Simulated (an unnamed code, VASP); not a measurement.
# ZrSeS in two plane-wave programs, part 2 of 2

One calculation is typed for both programs; each brings its own data sets. How far apart do they land? The cell is taken from a series of runs on this material, whose earlier steps may have relaxed, scaled, displaced or heated it; both programs get it as it stands.

VASP 6.6.1 and the unnamed code.

So far: The structure; the unnamed code: zone-centre phonons, PBEsol.

**3. VASP: zone-centre phonons, PBEsol**

Level of this step: PBEsol; plane waves and PAW (Zr_sv, S, Se) (VASP).

The same cell, functional and mesh now go to VASP, with its own data sets.

Lines of VASP's logs that name or quote its potential files are left out.

Input file INCAR:

```
SYSTEM = ZrSeS
PREC = Accurate
ENCUT = 500
EDIFF = 1E-08
NELM = 120
ISMEAR = 0
SIGMA = 0.01
LREAL = .FALSE.
ALGO = Normal
GGA = PS
NBANDS = 18
LASPH = .TRUE.
LORBIT = 11
LWAVE = .FALSE.
LCHARG = .FALSE.
ISIF = 2
IBRION = 8
GGA_COMPAT = .FALSE.
EFERMI = MIDGAP
NELMDL = -8
KPAR = 2
```

Input file POSCAR:

```
ZrSeS
1.0
    3.8327475170      0.0000000000      0.0000000000
   -1.9163737585      3.3192567160      0.0000000000
    0.0000000000      0.0000000000     30.0000000000
Zr S Se
1 1 1
Direct
    0.0000000000      0.0000000000      0.3350759184
    0.3333333333      0.6666666667      0.3788005119
    0.6666666667      0.3333333333      0.2827902365
```

Input file KPOINTS:

```
Automatic mesh
0
Gamma
12 12 1
0 0 0
```

PAW data sets: Zr_sv, S and Se (PBE family, release 64).

Started as:

```console
> mpirun -np 2 vasp_std
```

Numbers of over 12 decimals in the logs are rounded to 6 here.

Output:

```text
[banner, memory and clock lines left out]
running    2 mpi-ranks, on    1 nodes
 distrk:  each k-point on    1 cores,    2 groups
 distr:  one band on    1 cores,    1 groups

 POSCAR found type information on POSCAR ZrS Se
 POSCAR found :  3 types and       3 ions
|                                                                             |
|               ----> ADVICE to this user running VASP <----                  |
|                                                                             |
|     You enforced a specific xc type in the INCAR file but a different       |
|     [... a line on the potential file left out ...]
|     I HOPE YOU KNOW WHAT YOU ARE DOING!                                     |
|                                                                             |

 LDA part: xc-table for (Slater+PW92), standard interpolation
 POSCAR, INCAR and KPOINTS ok, starting setup
 FFT: planning ... GRIDC
 FFT: planning ... GRID_SOFT
 FFT: planning ... GRID
 WAVECAR not read
 entering main loop
       N       E                     dE             d eps       ncg     rms          rms(c)
DAV:   1     0.153149145160E+03    0.15315E+03   -0.97032E+03   892   0.920E+02
DAV:   2    -0.239645209392E+01   -0.15555E+03   -0.15119E+03   940   0.203E+02
DAV:   3    -0.229546369479E+02   -0.20558E+02   -0.20500E+02  1228   0.662E+01
DAV:   4    -0.235618075862E+02   -0.60717E+00   -0.60593E+00  1022   0.107E+01
DAV:   5    -0.235883269962E+02   -0.26519E-01   -0.26510E-01  1060   0.188E+00
DAV:   6    -0.235887188140E+02   -0.39182E-03   -0.39175E-03  1016   0.282E-01
DAV:   7    -0.235887331358E+02   -0.14322E-04   -0.14321E-04  1126   0.433E-02
DAV:   8    -0.235887333909E+02   -0.25514E-06   -0.25501E-06  1022   0.708E-03    0.142E+01
DAV:   9    -0.216212976531E+02    0.19674E+01   -0.63998E+00   750   0.139E+01    0.618E+00
DAV:  10    -0.215538259686E+02    0.67472E-01   -0.58034E-01  1006   0.412E+00    0.246E+00
DAV:  11    -0.215496857879E+02    0.41402E-02   -0.69654E-02   896   0.161E+00    0.495E-01
DAV:  12    -0.215486401651E+02    0.10456E-02   -0.76026E-03   982   0.568E-01    0.296E-01
DAV:  13    -0.215480040589E+02    0.63611E-03   -0.17359E-03   992   0.268E-01    0.117E-01
DAV:  14    -0.215479104496E+02    0.93609E-04   -0.25056E-04   926   0.864E-02    0.413E-02
[...]
DAV:  24    -0.215483559474E+02   -0.68286E-05   -0.25513E-07   814   0.114E-03    0.450E-04
DAV:  25    -0.215483587870E+02   -0.28396E-05   -0.60083E-08   838   0.623E-04    0.355E-04
DAV:  26    -0.215483600177E+02   -0.12307E-05   -0.17443E-08   798   0.330E-04    0.197E-04
DAV:  27    -0.215483606942E+02   -0.67651E-06   -0.50942E-09   742   0.230E-04    0.239E-04
DAV:  28    -0.215483609004E+02   -0.20616E-06   -0.59272E-10   712   0.130E-04    0.258E-05
DAV:  29    -0.215483609691E+02   -0.68756E-07    0.81446E-10   626   0.607E-05    0.520E-05
DAV:  30    -0.215483609868E+02   -0.17692E-07    0.10266E-09   586   0.323E-05    0.130E-05
DAV:  31    -0.215483609924E+02   -0.56357E-08    0.10582E-09   514   0.205E-05
   1 F= -.21548361E+02 E0= -.21548361E+02  d E =0.000000E+00
 Linear response reoptimize wavefunctions to high precision
DAV:   1    -0.215483609938E+02   -0.13965E-08    0.10771E-09   612   0.100E-05
DAV:   2    -0.215483609939E+02   -0.12733E-10    0.10670E-09   480   0.298E-06
DAV:   3    -0.215483609938E+02    0.14552E-10    0.10619E-09   468   0.139E-06
 Linear response DOF=           6
 Linear response progress:
  Degree of freedom:   1/  6
       N       E                     dE             d eps       ncg     rms          rms(c)
RMM:   1    -0.718566021665E+00   -0.71857E+00    0.30259E+00  2915   0.147E+01
RMM:   2    -0.666733301171E+00    0.51833E-01   -0.22204E-01  4282   0.289E+00    0.226E-01
RMM:   3    -0.669012723124E+00   -0.22794E-02   -0.39124E-02  5066   0.906E-01    0.950E-02
RMM:   4    -0.671463255691E+00   -0.24505E-02   -0.93796E-03  6527   0.333E-01    0.568E-02
RMM:   5    -0.671843134779E+00   -0.37988E-03   -0.61179E-04  6590   0.109E-01    0.233E-02
[...]
RMM:  10    -0.817624409823E+00   -0.46332E-05   -0.91266E-06  1713   0.548E-03    0.473E-04
RMM:  11    -0.817622729996E+00    0.16798E-05   -0.76503E-06  1734   0.371E-03    0.346E-04
RMM:  12    -0.817619779179E+00    0.29508E-05   -0.99973E-06  1679   0.299E-03    0.155E-04
RMM:  13    -0.817620328053E+00   -0.54887E-06   -0.55434E-06  1855   0.202E-03    0.938E-05
RMM:  14    -0.817619837322E+00    0.49073E-06   -0.86551E-06  1795   0.158E-03    0.743E-05
RMM:  15    -0.817618831732E+00    0.10056E-05   -0.98037E-06  1701   0.136E-03    0.382E-05
RMM:  16    -0.817618534087E+00    0.29764E-06   -0.10652E-05  1795   0.111E-03    0.226E-05
RMM:  17    -0.817618193629E+00    0.34046E-06   -0.10409E-05  1732   0.941E-04    0.335E-05
RMM:  18    -0.817617994881E+00    0.19875E-06   -0.87362E-06  1781   0.788E-04    0.209E-05
RMM:  19    -0.817617786338E+00    0.20854E-06   -0.76204E-06  1821   0.668E-04    0.273E-05
RMM:  20    -0.817617735691E+00    0.50647E-07   -0.66921E-06  1899   0.576E-04    0.409E-05
RMM:  21    -0.817617618799E+00    0.11689E-06   -0.54806E-06  1596   0.523E-04    0.464E-05
RMM:  22    -0.817617821356E+00   -0.20256E-06   -0.49849E-06  1691   0.452E-04    0.716E-05
[...]
RMM:  15    -0.105353694442E+00   -0.23213E-07   -0.32496E-07  7052   0.325E-05    0.215E-06
RMM:  16    -0.105353690114E+00    0.43287E-08   -0.76740E-08  7029   0.181E-05    0.158E-06
 first order change of Fermi-energy  -0.17234E-01
 force on displaced ion       2 direction 1 :  -4.580   0.001   0.001
 Linear response progress:
  Degree of freedom:   4/  6
       N       E                     dE             d eps       ncg     rms          rms(c)
RMM:   1    -0.149018033447E+00   -0.14902E+00   -0.94636E-02  1717   0.169E+00
RMM:   2    -0.137424464445E+00    0.11594E-01   -0.12734E-02  1345   0.524E-01    0.199E-01
RMM:   3    -0.137537600952E+00   -0.11314E-03   -0.93234E-04  1228   0.163E-01    0.122E-01
RMM:   4    -0.137642576287E+00   -0.10498E-03   -0.20680E-04  1426   0.686E-02    0.495E-02
RMM:   5    -0.137683612452E+00   -0.41036E-04   -0.53120E-05  1505   0.330E-02    0.135E-02
RMM:   6    -0.137637949917E+00    0.45663E-04   -0.14540E-05  1560   0.152E-02    0.525E-03
RMM:   7    -0.137629708679E+00    0.82412E-05   -0.53425E-06  1633   0.728E-03    0.183E-03
RMM:   8    -0.137632296521E+00   -0.25878E-05   -0.53499E-06  1621   0.372E-03    0.740E-04
RMM:   9    -0.137630442316E+00    0.18542E-05    0.32981E-07  1650   0.191E-03    0.400E-04
RMM:  10    -0.137627549861E+00    0.28925E-05    0.49764E-06  1545   0.124E-03    0.248E-04
RMM:  11    -0.137625676667E+00    0.18732E-05    0.26642E-06  1606   0.760E-04    0.166E-04
RMM:  12    -0.137623521462E+00    0.21552E-05   -0.44683E-07  1495   0.658E-04    0.148E-04
RMM:  13    -0.137623194702E+00    0.32676E-06    0.12594E-06  1573   0.454E-04    0.421E-05
RMM:  14    -0.137623059755E+00    0.13495E-06    0.84941E-07  1674   0.227E-04    0.288E-05
RMM:  15    -0.137623071304E+00   -0.11549E-07    0.13297E-06  1557   0.174E-04    0.192E-05
RMM:  16    -0.137623024154E+00    0.47150E-07    0.86160E-07  1636   0.102E-04    0.211E-05
RMM:  17    -0.137622989574E+00    0.34579E-07    0.23714E-07  1558   0.746E-05    0.700E-06
RMM:  18    -0.137622994850E+00   -0.52756E-08    0.36825E-07  1694   0.369E-05    0.633E-06
RMM:  19    -0.137622968693E+00    0.26157E-07    0.38752E-07  1476   0.320E-05    0.315E-06
RMM:  20    -0.137622967056E+00    0.16370E-08    0.10673E-07  1673   0.138E-05    0.194E-06
RMM:  21    -0.137622971309E+00   -0.42537E-08    0.91795E-08  1446   0.111E-05    0.624E-07
 first order change of Fermi-energy  -0.12599E+01
 force on displaced ion       2 direction 3 :   0.000  -0.000  -7.629
 Linear response progress:
  Degree of freedom:   5/  6
       N       E                     dE             d eps       ncg     rms          rms(c)
RMM:   1    -0.864533780257E-01   -0.86453E-01   -0.20694E-02  6835   0.124E+00
RMM:   2    -0.798449577032E-01    0.66084E-02   -0.79103E-03  5222   0.380E-01    0.895E-02
RMM:   3    -0.801835868319E-01   -0.33863E-03   -0.11064E-03  5736   0.130E-01    0.518E-02
RMM:   4    -0.805975288208E-01   -0.41394E-03   -0.33359E-04  5602   0.809E-02    0.100E-02
RMM:   5    -0.805850063642E-01    0.12522E-04   -0.10748E-04  6241   0.329E-02    0.613E-03
RMM:   6    -0.805894253120E-01   -0.44189E-05   -0.20481E-05  6601   0.144E-02    0.326E-03
RMM:   7    -0.806009930997E-01   -0.11568E-04   -0.29919E-06  6818   0.656E-03    0.204E-03
RMM:   8    -0.806042034409E-01   -0.32103E-05   -0.80697E-06  6711   0.346E-03    0.458E-04
RMM:   9    -0.806064444171E-01   -0.22410E-05    0.46040E-06  6932   0.174E-03    0.263E-04
RMM:  10    -0.806062773902E-01    0.16703E-06   -0.20049E-06  7124   0.857E-04    0.824E-05
RMM:  11    -0.806064090150E-01   -0.13162E-06    0.13192E-06  7186   0.436E-04    0.839E-05
RMM:  12    -0.806064807246E-01   -0.71710E-07   -0.92687E-07  6787   0.246E-04    0.683E-05
RMM:  13    -0.806064041335E-01    0.76591E-07    0.37102E-07  6889   0.140E-04    0.114E-05
RMM:  14    -0.806064373604E-01   -0.33227E-07   -0.30070E-07  7178   0.778E-05    0.147E-05
RMM:  15    -0.806064484678E-01   -0.11107E-07    0.89617E-08  7274   0.403E-05    0.134E-05
RMM:  16    -0.806064606247E-01   -0.12157E-07   -0.79702E-08  7118   0.213E-05    0.111E-05
RMM:  17    -0.806064904250E-01   -0.29800E-07    0.26104E-08  6546   0.138E-05    0.893E-06
RMM:  18    -0.806064911747E-01   -0.74976E-09   -0.18888E-08  6694   0.769E-06    0.743E-06
 first order change of Fermi-energy  -0.22558E+00
 force on displaced ion       3 direction 1 :  -3.447  -0.001  -0.001
 Linear response progress:
  Degree of freedom:   6/  6
       N       E                     dE             d eps       ncg     rms          rms(c)
RMM:   1    -0.121722718824E+00   -0.12172E+00   -0.77360E-03  1714   0.123E+00
RMM:   2    -0.115079078237E+00    0.66436E-02   -0.72030E-03  1350   0.367E-01    0.142E-01
RMM:   3    -0.115167591145E+00   -0.88513E-04   -0.73026E-04  1377   0.122E-01    0.964E-02
RMM:   4    -0.115302850847E+00   -0.13526E-03   -0.27891E-04  1453   0.675E-02    0.241E-02
RMM:   5    -0.115329106211E+00   -0.26255E-04   -0.84915E-05  1597   0.340E-02    0.899E-03
RMM:   6    -0.115309674914E+00    0.19431E-04   -0.17473E-05  1634   0.146E-02    0.470E-03
RMM:   7    -0.115298768949E+00    0.10906E-04   -0.90380E-06  1581   0.856E-03    0.982E-04
RMM:   8    -0.115301268336E+00   -0.24994E-05   -0.10148E-05  1666   0.412E-03    0.874E-04
RMM:   9    -0.115301216084E+00    0.52251E-07    0.47075E-07  1667   0.217E-03    0.485E-04
RMM:  10    -0.115301002119E+00    0.21397E-06    0.24356E-06  1693   0.116E-03    0.232E-04
RMM:  11    -0.115300266574E+00    0.73555E-06    0.10903E-06  1687   0.607E-04    0.663E-05
RMM:  12    -0.115300051738E+00    0.21484E-06   -0.46873E-07  1626   0.353E-04    0.834E-05
RMM:  13    -0.115299839033E+00    0.21270E-06   -0.16021E-07  1603   0.229E-04    0.370E-05
RMM:  14    -0.115299838075E+00    0.95836E-09   -0.16015E-07  1701   0.128E-04    0.272E-05
RMM:  15    -0.115299845418E+00   -0.73436E-08   -0.23997E-07  1571   0.854E-05    0.140E-05
RMM:  16    -0.115299894730E+00   -0.49312E-07   -0.20986E-07  1669   0.517E-05    0.632E-06
RMM:  17    -0.115299911270E+00   -0.16540E-07   -0.76658E-09  1627   0.324E-05    0.630E-06
RMM:  18    -0.115299927476E+00   -0.16206E-07   -0.57920E-08  1629   0.187E-05    0.473E-06
RMM:  19    -0.115299938819E+00   -0.11343E-07   -0.23729E-08  1468   0.150E-05    0.168E-06
RMM:  20    -0.115299940241E+00   -0.14220E-08   -0.14704E-08  1644   0.818E-06    0.904E-07
 first order change of Fermi-energy  -0.37762E+00
 force on displaced ion       3 direction 3 :   0.000   0.000  -8.080
 Linear response finished
```

Hardware: 2 MPI ranks of AMD EPYC 7R13 (Zen 3), shared host.

From OUTCAR (step 3):

```text
ion  position               nearest neighbor table
   1  0.000  0.000  0.335-   2 2.57   2 2.57   2 2.57   3 2.71   3 2.71   3 2.71
   2  0.333  0.667  0.379-   1 2.57   1 2.57   1 2.57
   3  0.667  0.333  0.283-   1 2.71   1 2.71   1 2.71

  LATTYP: Found a hexagonal cell.
 ALAT       =     3.8327475170
 C/A-ratio  =     7.8272831349

 Subroutine GETGRP returns: Found  6 space group operations
 (whereof  6 operations were pure point group operations)

The static configuration has the point symmetry C_3v.

 Found     19 irreducible k-points:

   k-points           NKPTS =     19   k-points in BZ     NKDIM =     19   number of bands    NBANDS=     18

   dimension x,y,z NGX =    28 NGY =   28 NGZ =  224
   dimension x,y,z NGXF=    56 NGYF=   56 NGZF=  448

   ENCUT  =  500.0 eV  36.75 Ry    6.06 a.u.   6.99  6.99 54.70*2*pi/ulx,y,z

   NELECT =      24.0000    total number of electrons

 k-points in reciprocal lattice and weights: Automatic mesh
   0.00000000  0.00000000  0.00000000       0.007
   0.08333333 -0.00000000  0.00000000       0.042
   0.16666667  0.00000000  0.00000000       0.042
   0.25000000  0.00000000  0.00000000       0.042
   0.33333333  0.00000000  0.00000000       0.042
   0.41666667  0.00000000  0.00000000       0.042
   0.50000000  0.00000000  0.00000000       0.021
   0.08333333  0.08333333  0.00000000       0.042
   0.16666667  0.08333333  0.00000000       0.083
[...]
0.33333333  0.25000000  0.00000000       0.083
   0.33333333  0.33333333  0.00000000       0.014

 average (electrostatic) potential at core
       1 -88.0463       2 -94.7816       3 -61.0120

  Total       -2.3101733     -2.3101733      0.0381622      0.0000000     -0.0000000      0.0000000
  in kB       -9.6980146     -9.6980146      0.1602034      0.0000000     -0.0000000      0.0000000
  external PRESSURE =      -6.4119419 kB  Pullay stress =       0.0000000 kB

  energy-cutoff  :      500.00
  volume of cell :      381.66
      direct lattice vectors                 reciprocal lattice vectors
     3.832747517  0.000000000  0.000000000     0.260909438  0.150636134  0.000000000
    -1.916373759  3.319256716  0.000000000     0.000000000  0.301272268  0.000000000
     0.000000000  0.000000000 30.000000000     0.000000000  0.000000000  0.033333333

 POSITION                                       TOTAL-FORCE (eV/Angst)
 -----------------------------------------------------------------------------------
      0.00000      0.00000     10.05228        -0.000000     -0.000000      0.005618
     -0.00000      2.21284     11.36402        -0.000000      0.000000      0.016496
      1.91637      1.10642      8.48371         0.000000     -0.000000     -0.022114
 -----------------------------------------------------------------------------------
    total drift:                               -0.000000     -0.000000     -0.000218

 Eigenvectors and eigenvalues of the dynamical matrix
 ----------------------------------------------------

   1 f  =    8.727962 THz    54.839405 2PiTHz  291.133486 cm-1    36.095936 meV
             X         Y         Z           dx          dy          dz
      0.000000  0.000000 10.052278     0.000000   -0.000000   -0.564678
     -0.000000  2.212838 11.364015     0.000000   -0.000000    0.821054
      1.916374  1.106419  8.483707    -0.000000    0.000000    0.083724

   2 f  =    6.468683 THz    40.643934 2PiTHz  215.772040 cm-1    26.752311 meV
             X         Y         Z           dx          dy          dz
      0.000000  0.000000 10.052278    -0.217336   -0.000007    0.000000
     -0.000000  2.212838 11.364015     0.911940    0.000029   -0.000000
      1.916374  1.106419  8.483707    -0.348039   -0.000011    0.000000

   3 f  =    6.468683 THz    40.643934 2PiTHz  215.772040 cm-1    26.752311 meV
             X         Y         Z           dx          dy          dz
      0.000000  0.000000 10.052278     0.000007   -0.217336    0.000000
     -0.000000  2.212838 11.364015    -0.000029    0.911940    0.000000
      1.916374  1.106419  8.483707     0.000011   -0.348039   -0.000000

   4 f  =    6.372610 THz    40.040288 2PiTHz  212.567380 cm-1    26.354984 meV
             X         Y         Z           dx          dy          dz
      0.000000  0.000000 10.052278     0.000000   -0.000000    0.479591
     -0.000000  2.212838 11.364015     0.000000   -0.000000    0.409002
      1.916374  1.106419  8.483707    -0.000000    0.000000   -0.776344

   5 f  =    3.389073 THz    21.294174 2PiTHz  113.047308 cm-1    14.016074 meV
             X         Y         Z           dx          dy          dz
      0.000000  0.000000 10.052278     0.709070    0.000003    0.000000
     -0.000000  2.212838 11.364015    -0.097540   -0.000000   -0.000000
      1.916374  1.106419  8.483707    -0.698360   -0.000003    0.000000

   6 f  =    3.389073 THz    21.294174 2PiTHz  113.047308 cm-1    14.016074 meV
             X         Y         Z           dx          dy          dz
      0.000000  0.000000 10.052278     0.000003   -0.709070   -0.000000
     -0.000000  2.212838 11.364015    -0.000000    0.097540   -0.000000
      1.916374  1.106419  8.483707    -0.000003    0.698360   -0.000000

   7 f/i=    0.000838 THz     0.005265 2PiTHz    0.027951 cm-1     0.003466 meV
             X         Y         Z           dx          dy          dz
      0.000000  0.000000 10.052278    -0.000000   -0.000000    0.671663
     -0.000000  2.212838 11.364015    -0.000000   -0.000000    0.398231
      1.916374  1.106419  8.483707    -0.000000   -0.000000    0.624724

   8 f/i=    0.003999 THz     0.025124 2PiTHz    0.133377 cm-1     0.016537 meV
             X         Y         Z           dx          dy          dz
      0.000000  0.000000 10.052278    -0.209693   -0.637192   -0.000000
     -0.000000  2.212838 11.364015    -0.124589   -0.378589   -0.000000
      1.916374  1.106419  8.483707    -0.195507   -0.594087   -0.000000

   9 f/i=    0.003999 THz     0.025124 2PiTHz    0.133377 cm-1     0.016537 meV
             X         Y         Z           dx          dy          dz
      0.000000  0.000000 10.052278     0.637192   -0.209693    0.000000
     -0.000000  2.212838 11.364015     0.378589   -0.124589    0.000000
      1.916374  1.106419  8.483707     0.594087   -0.195507    0.000000

 ELASTIC MODULI CONTR FROM IONIC RELAXATION (kBar)
 Direction    XX          YY          ZZ          XY          YZ          ZX
 --------------------------------------------------------------------------------
 XX         -85.6483    -62.0385   -109.3445      0.0000     36.4113     -0.0000
 YY         -62.0385    -85.6483   -109.3445      0.0000    -36.4113      0.0000
 ZZ        -109.3445   -109.3445   -165.4669      0.0000     -0.0000     -0.0000
 XY           0.0000      0.0000      0.0000    -11.8049     -0.0000     32.9519
 YZ          36.4113    -36.4113     -0.0000     -0.0000   -122.1499      0.0000
 ZX          -0.0000      0.0000     -0.0000     32.9519      0.0000    -98.9496
 --------------------------------------------------------------------------------
```

**4. Comparison**

Known differences besides the potentials themselves: fixed occupations in the unnamed code, narrow Gaussian smearing in VASP; the unnamed code cuts the interaction across the vacuum, VASP repeats the sheet without a dipole correction; the data sets hold 34 valence electrons in the unnamed code (on its PAW soft_1 files) and 24 in VASP; the cutoff is 420 eV in the unnamed code and 500 eV in VASP; the unnamed code makes its cores anew for this functional, VASP keeps those of its PBE data sets. Total energies have different zeros and are not compared.

The two programs side by side:

```csv
quantity,unnamed code,VASP,difference
optical mode 1 to 2 (cm⁻¹),111.9,113.0,-1.03 %
optical mode 3 (cm⁻¹),212.2,212.6,-0.18 %
optical mode 4 to 5 (cm⁻¹),215.0,215.8,-0.34 %
optical mode 6 (cm⁻¹),291.4,291.1,+0.08 %
```

Modes are paired by rising frequency, not by their patterns, so a pair may set unlike modes beside each other; they are those without the splitting of longitudinal modes. Where the cell holds vacuum, a pressure given here is an average over it and none of the material.

**5. Outcome**

```
r.m.s. difference of the optical zone-centre modes, each program's sorted by frequency (zone-centre phonons, PBEsol) : 0.82 cm⁻¹
difference in optical mode 1 to 2 (zone-centre phonons, PBEsol)                                                      : -1.0 %
```

**Reading.** The r.m.s. difference of the optical zone-centre modes, each program's sorted by frequency is 0.82 cm⁻¹ (zone-centre phonons, PBEsol). The data sets hold unlike numbers of valence electrons (34 in the unnamed code and 24 in VASP), so part of the differences may come from the potentials. Among the rows given in per cent, the largest difference of the zone-centre phonons, PBEsol pair is in optical mode 1 to 2, -1.0 %. Such differences can come from data sets, numerical settings and the points named under the comparisons, not from the functional's error against experiment.

[Lines on the potential files, build, host, timing and source positions are cut from VASP's logs without a mark.]

[Logs are printed without paths, hosts, clocks, repeated set-up lines and the standing remarks that a program may print on its own settings, such as how far it seeks lower states.]

[Hosts, paths, dates, database ids (printed as entryN), source tags and the programs' standing remarks are cut or masked in the printed files.]
